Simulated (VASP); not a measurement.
Runs of VASP 6.6.1 on Al2BP3. The structure is that of space group P4/mmm (No. 123), or close to it. The cells are those of the table. 

```csv
task,cell,k mesh,cutoff (eV),gap on the mesh (eV),pressure (GPa),relaxed volume (Å³/atom),largest force (eV/Å)
relaxation of cell and atoms,"relaxed from a = 3.013, b = 3.013, c = 8.783 Å, 6 atoms",12 × 12 × 4,600,-,0.0,13.33,0.01
relaxation of cell and atoms,"relaxed from a = 3.115, b = 3.115, c = 9.548 Å, 6 atoms",6 × 6 × 2,600,-,0.0,(b),0.02
single point,"a = 3.115, b = 3.115, c = 9.548 Å, 6 atoms",6 × 6 × 2,520,none,-7.3,-,0.80
single point,"a = 3.013, b = 3.013, c = 8.783 Å, 6 atoms",6 × 6 × 2,520,none,-0.2,-,(c)
single point,"a = 2.971, b = 2.971, c = 9.066 Å, 6 atoms",12 × 12 × 4,520,none,(a),-,0.04
```

Alike in all rows: level PBE; potentials or basis VASP PAW PBE potentials, release 64 (Al, B, P); no spin polarisation; smearing gaussian 0.1 eV.

Problem. Estimate the missing entries.

Solution. (a) -0.1; (b) 13.27; (c) 0.08.

Caveats: the bands computed are all filled at some k points, so no gap is given (some runs).

A gap of «none» marks levels without a gap at the run's occupations.

Wall-clock times with 6 atoms in the input: PBE single point (3 runs), 14 to 48 s each; PBE cell relaxation (2 runs), 4.4 to 7.5 min each. They ran on one MPI rank of Intel Xeon Platinum 8559C (Emerald Rapids). The times give a sense of scale, and aren't a controlled comparison. The hosts were shared with other jobs, which can slow a run.

Refining the calculation:

The output of some of the VASP runs behind these results holds a warning:

```
Your highest band is occupied at some k-points! Unless you are
performing a calculation for an insulator or semiconductor, without
unoccupied bands, you have included TOO FEW BANDS!! Please increase
the parameter NBANDS in file INCAR to ensure that the highest band
is unoccupied at all k-points. It is always recommended to include
a few unoccupied bands to accelerate the convergence of
molecular-dynamics runs (even for insulators or semiconductors),
since the presence of unoccupied bands improves wavefunction
prediction and helps to suppress 'band-crossings'.
```

With so few bands the highest one wasn't always empty. A run without an empty band can't tell whether further states should be occupied, and if they should, its results are off.

The runs in the next table were repeated with the change shown and all else as before. The warning no longer appears. No other runs are compared here.

| run | change | quantity | first run | second run |
| --- | --- | --- | --- | --- |
| Al2BP3, PBE, 6×6×2 mesh | NBANDS default → 23 | relaxed volume per atom (Å³) | 13.27 | 13.27 |
| Al2BP3, PBE, 12×12×4 mesh | NBANDS default → 23 | relaxed volume per atom (Å³) | 13.33 | 13.33 |

The values in the table hardly move, which could only be known by checking.

All runs used VASP 6.6.1, the later ones in a build with local bug fixes. The second runs took 6.0 min to 21 min each on one core of an Intel Xeon, on a shared host.

The runs were launched with:

```sh
cat potpaw_PBE.64/Al/POTCAR potpaw_PBE.64/B/POTCAR potpaw_PBE.64/P/POTCAR > POTCAR
mpirun -np 1 vasp_std > vasp.out
```
